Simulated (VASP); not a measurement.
# Ge3N (Fm-3m) in VASP: a series of runs, part 2 of 2

VASP 6.6.1. The steps go on from the part before.

## 6. Relaxation of cell and atoms, PBE

INCAR

```
PREC = Accurate
ENCUT = 600
EDIFF = 1E-6
ISMEAR = 0
SIGMA = 0.1
LREAL = F
LASPH = T
NELM = 100
ALGO = Normal
ISIF = 3
LWAVE = F
LCHARG = F
GGA = PE
IBRION = 2
NSW = 100
EDIFFG = -0.01
```

KPOINTS

```
regular mesh
0
Gamma
  12 12 12
```

POSCAR

```
Ge3N
1.0
    0.0000000000      3.1404661760      3.1404661760
    3.1404661760      0.0000000000      3.1404661760
    3.1404661760      3.1404661760      0.0000000000
Ge N
3 1
Direct
    0.0000000000      0.0000000000      0.0000000000
    0.2500000000      0.2500000000      0.2500000000
    0.7500000000      0.7500000000      0.7500000000
    0.5000000000      0.5000000000      0.5000000000
```

Potentials or basis: VASP PAW PBE potentials, release 64 (Ge_d, N).

Started as:

```console
$ cat potpaw_PBE.64/Ge_d/POTCAR potpaw_PBE.64/N/POTCAR > POTCAR
$ mpirun -np 1 vasp_std > vasp.out
```

OUTCAR:

```text
PREC = Accurate
   ENCUT = 600
   EDIFF = 1E-6
   ISMEAR = 0
   LREAL = F
   LASPH = T
   NELM = 100
   ISIF = 3
   GGA = PE
   IBRION = 2
   NSW = 100
   EDIFFG = -0.01

 ion  position               nearest neighbor table
   1  0.000  0.000  0.000-   3 2.72   3 2.72   3 2.72   2 2.72   2 2.72   2 2.72   3 2.72   2 2.72

   2  0.250  0.250  0.250-   1 2.72   1 2.72   1 2.72   1 2.72
   3  0.750  0.750  0.750-   1 2.72   1 2.72   1 2.72   1 2.72
   4  0.500  0.500  0.500-

  LATTYP: Found a face centered cubic cell.
 ALAT       =     6.2809323520

  Lattice vectors:

 A1 = (   0.0000000000,   3.1404661760,   3.1404661760)
 A2 = (   3.1404661760,   0.0000000000,   3.1404661760)
 A3 = (   3.1404661760,   3.1404661760,   0.0000000000)

Analysis of symmetry for initial positions (statically):
=====================================================================
 Subroutine PRICEL returns:
 Original cell was already a primitive cell.

 Routine SETGRP: Setting up the symmetry group for a
 face centered cubic supercell.

 Subroutine GETGRP returns: Found 48 space group operations
 (whereof 48 operations were pure point group operations)
 out of a pool of 48 trial point group operations.

The static configuration has the point symmetry O_h .

Analysis of symmetry for dynamics (positions and initial velocities):
=====================================================================
 Subroutine PRICEL returns:
 Original cell was already a primitive cell.

 Routine SETGRP: Setting up the symmetry group for a
 face centered cubic supercell.
[... 180 lines left out ...]
 -----------------------------------------------------------------------------------
      0.00000      0.00000      0.00000        -0.000000     -0.000000     -0.000000
      1.57023      1.57023      1.57023         0.000000     -0.000000     -0.000000
      4.71070      4.71070      4.71070         0.000000      0.000000      0.000000
      3.14047      3.14047      3.14047        -0.000000     -0.000000     -0.000000
 -----------------------------------------------------------------------------------
    total drift:                                0.000000      0.000000      0.000000

  FREE ENERGIE OF THE ION-ELECTRON SYSTEM (eV)
  ---------------------------------------------------
  free  energy   TOTEN  =       -17.4205710881 eV

  energy  without entropy=      -17.4052548279  energy(sigma->0) =      -17.41291296

--------------------------------------- Ionic step        2  -------------------------------------------

 number of electron      46.9999970 magnetization

 Free energy of the ion-electron system (eV)
  ---------------------------------------------------
  ext. energy  EPLUGINS =         0.00000000
  ---------------------------------------------------
  free energy    TOTEN  =       -17.42071294 eV

  energy without entropy =      -17.40544315  energy(sigma->0) =      -17.41307805

 E-fermi :   6.5921     XC(G=0): -11.5763

 val. band max:        6.5913955732   @ k =   0.2500   0.0833   0.0000
 cond. band min:       6.5931571116   @ k =   0.3333   0.2500   0.0000
 fundamental gap:      0.0017615384
 Fermi energy:         6.5921163387

 k-point     1 :       0.0000    0.0000    0.0000
  band No.  band energies     occupation
      1     -18.2273      2.00000
      2     -18.2273      2.00000
      3     -18.1864      2.00000
      4     -18.1864      2.00000
      5     -18.1864      2.00000
      6     -18.1833      2.00000
[... 733 lines left out ...]
     27      10.2821      0.00000
     28      11.2168      0.00000

 [... further k-points ...]

------------------------ aborting loop because EDIFF is reached ----------------------------------------

  FORCE on cell =-STRESS in cart. coord.  units (eV):
  Direction    XX          YY          ZZ          XY          YZ          ZX
  --------------------------------------------------------------------------------------
  -------------------------------------------------------------------------------------
  Total       -0.0166685     -0.0166685     -0.0166685      0.0000000      0.0000000      0.0000000
  in kB       -0.4294576     -0.4294576     -0.4294576      0.0000000      0.0000000      0.0000000
  external PRESSURE =      -0.4294576 kB  Pullay stress =       0.0000000 kB

 VOLUME and BASIS-vectors are now :
 -----------------------------------------------------------------------------
  energy-cutoff  :      600.00
  volume of cell :       62.19
      direct lattice vectors                 reciprocal lattice vectors
    -0.000000000  3.144504046  3.144504046    -0.159007587  0.159007587  0.159007587
     3.144504046  0.000000000  3.144504046     0.159007587 -0.159007587  0.159007587
     3.144504046  3.144504046 -0.000000000     0.159007587  0.159007587 -0.159007587

 POSITION                                       TOTAL-FORCE (eV/Angst)
 -----------------------------------------------------------------------------------
      3.14450      6.28901      3.14450        -0.000000     -0.000000     -0.000000
      1.57225      1.57225      1.57225        -0.000000     -0.000000     -0.000000
      4.71676      4.71676      4.71676         0.000000      0.000000      0.000000
      3.14450      3.14450      3.14450        -0.000000     -0.000000     -0.000000
 -----------------------------------------------------------------------------------
    total drift:                                0.000000      0.000000      0.000000

  FREE ENERGIE OF THE ION-ELECTRON SYSTEM (eV)
  ---------------------------------------------------
  free  energy   TOTEN  =       -17.4207129419 eV

  energy  without entropy=      -17.4054431496  energy(sigma->0) =      -17.41307805

 reached required accuracy - stopping structural energy minimisation
```

OSZICAR:

```text
N       E                     dE             d eps       ncg     rms          rms(c)
DAV:   1     0.415236025735E+03    0.41524E+03   -0.25333E+04  4612   0.508E+03
DAV:   2     0.528083355846E+02   -0.36243E+03   -0.35321E+03  4032   0.853E+02
DAV:   3    -0.139609504692E+02   -0.66769E+02   -0.64002E+02  4540   0.217E+02
DAV:   4    -0.186840089633E+02   -0.47231E+01   -0.45172E+01  4860   0.585E+01
[... 16 lines left out ...]
DAV:   4    -0.174207676635E+02    0.10023E-02   -0.23097E-03  4884   0.402E-01    0.403E-02
DAV:   5    -0.174207147810E+02    0.52883E-04   -0.38432E-04  4488   0.293E-01    0.182E-02
DAV:   6    -0.174207144703E+02    0.31074E-06   -0.17017E-05  5196   0.996E-02    0.129E-02
DAV:   7    -0.174207133264E+02    0.11439E-05   -0.31397E-06  3600   0.216E-02    0.394E-03
DAV:   8    -0.174207129419E+02    0.38449E-06   -0.97923E-07  2092   0.258E-02
   2 F= -.17420713E+02 E0= -.17413078E+02  d E =-.141854E-03
```

CONTCAR:

```text
Ge3N
   1.00000000000000
    -0.0000000000000000    3.1445040457187563    3.1445040457187563
     3.1445040457187563    0.0000000000000000    3.1445040457187563
     3.1445040457187563    3.1445040457187563   -0.0000000000000000
  Ge              N
     3     1
Direct
     1.0000000000000000    0.0000000000000000    1.0000000000000000
     0.2500000000000000    0.2500000000000000    0.2500000000000000
     0.7500000000000000    0.7500000000000000    0.7500000000000000
     0.5000000000000000    0.5000000000000000    0.5000000000000000

  0.00000000E+00  0.00000000E+00  0.00000000E+00
  0.00000000E+00  0.00000000E+00  0.00000000E+00
  0.00000000E+00  0.00000000E+00  0.00000000E+00
  0.00000000E+00  0.00000000E+00  0.00000000E+00
```

Wall time 6.4 min (1 thread of Intel Xeon 8259CL, shared host); peak memory 0.3 GiB.

Results:

```
Free energy                           : -17.4207 eV
Relaxed volume                        : 15.55 Å³/atom
Relaxed cell                          : a = 4.447 Å, b = 4.447 Å, c = 4.447 Å, α = 60.00°, β = 60.00°, γ = 60.00°
Space group after relaxing (to 0.1 Å) : Fm-3m (No. 225)
Energy gained by relaxing             : 0.0 meV/atom
Ionic steps                           : 2
Pressure after relaxing               : 0.0 GPa
```

Step by step:
| step | energy change (eV) | largest force (eV/Å) | pressure (GPa) | volume (Å³) |
| --- | --- | --- | --- | --- |
| 1 | 0.0000 | 0.0000 | 0.28 | 61.95 |
| 2 | -0.0001 | 0.0000 | -0.04 | 62.19 |

Final structure:
```yaml
crystal:
  lattice:
    - [0.00000, 3.14450, 3.14450]
    - [3.14450, 0.00000, 3.14450]
    - [3.14450, 3.14450, 0.00000]
  atoms:
    - { symbol: Ge, position: [0.00000, 0.00000, 0.00000] }
    - { symbol: Ge, position: [0.25000, 0.25000, 0.25000] }
    - { symbol: Ge, position: [0.75000, 0.75000, 0.75000] }
    - { symbol: N, position: [0.50000, 0.50000, 0.50000] }
```

Caveat: the highest band isn't always empty, so the run may have too few bands.

## 7. Overview

```csv
task,cell,k mesh,cutoff (eV),gap on the mesh (eV),pressure (GPa),relaxed volume (Å³/atom)
single point,"a = 4.441 Å, angles 60.0°, 4 atoms",6 × 6 × 6,520,none,-0.2,-
relaxation of cell and atoms,"relaxed from a = 4.829 Å, angles 60.0°, 4 atoms",4 × 4 × 4,600,-,-0.2,15.35
relaxation of cell and atoms,"relaxed from a = 4.428 Å, angles 60.0°, 4 atoms",6 × 6 × 6,600,-,-0.1,15.48
single point,"a = 4.445 Å, angles 60.0°, 4 atoms",12 × 12 × 12,520,none,0.1,-
relaxation of cell and atoms,"relaxed from a = 4.441 Å, angles 60.0°, 4 atoms",12 × 12 × 12,600,-,0.0,15.55
```

Alike in all rows: level PBE; potentials or basis VASP PAW PBE potentials, release 64 (Ge_d, N); no spin polarisation; smearing gaussian 0.1 eV.

Caveats: some runs use coarse meshes; the highest band isn't always empty, so the run may have too few bands (at least some runs); the volume moved by over 15 % at a fixed basis, so the end points are rough (at least some runs).

Absolute energies hang on the potentials; compare differences alone.

A closer look at the VASP input:

The output of one of the VASP runs behind these results (Ge3N, PBE, 4×4×4 mesh; its input isn't in this part, but step 7 uses its results) holds a warning:

```
Your highest band is occupied at some k-points! Unless you are
performing a calculation for an insulator or semiconductor, without
unoccupied bands, you have included TOO FEW BANDS!! Please increase
the parameter NBANDS in file INCAR to ensure that the highest band
is unoccupied at all k-points. It is always recommended to include
a few unoccupied bands to accelerate the convergence of
molecular-dynamics runs (even for insulators or semiconductors),
since the presence of unoccupied bands improves wavefunction
prediction and helps to suppress 'band-crossings'.
```

With 28 bands the highest one wasn't always empty. A run without an empty band can't tell whether further states should be occupied, and if they should, its results are off.

So the calculation was run again with this line in the INCAR, and nothing else changed:

```
NBANDS = 40
```

The warning no longer appears.

|  | first run | second run |
| --- | --- | --- |
| relaxed volume per atom (Å³) | 15.35 | 15.35 |

Here the values hardly move, which could only be known by checking.

Both runs used VASP 6.6.1, the later one in a build with local bug fixes. The second took 119 s on one core of an Intel Xeon Platinum 8375C, on a shared host.
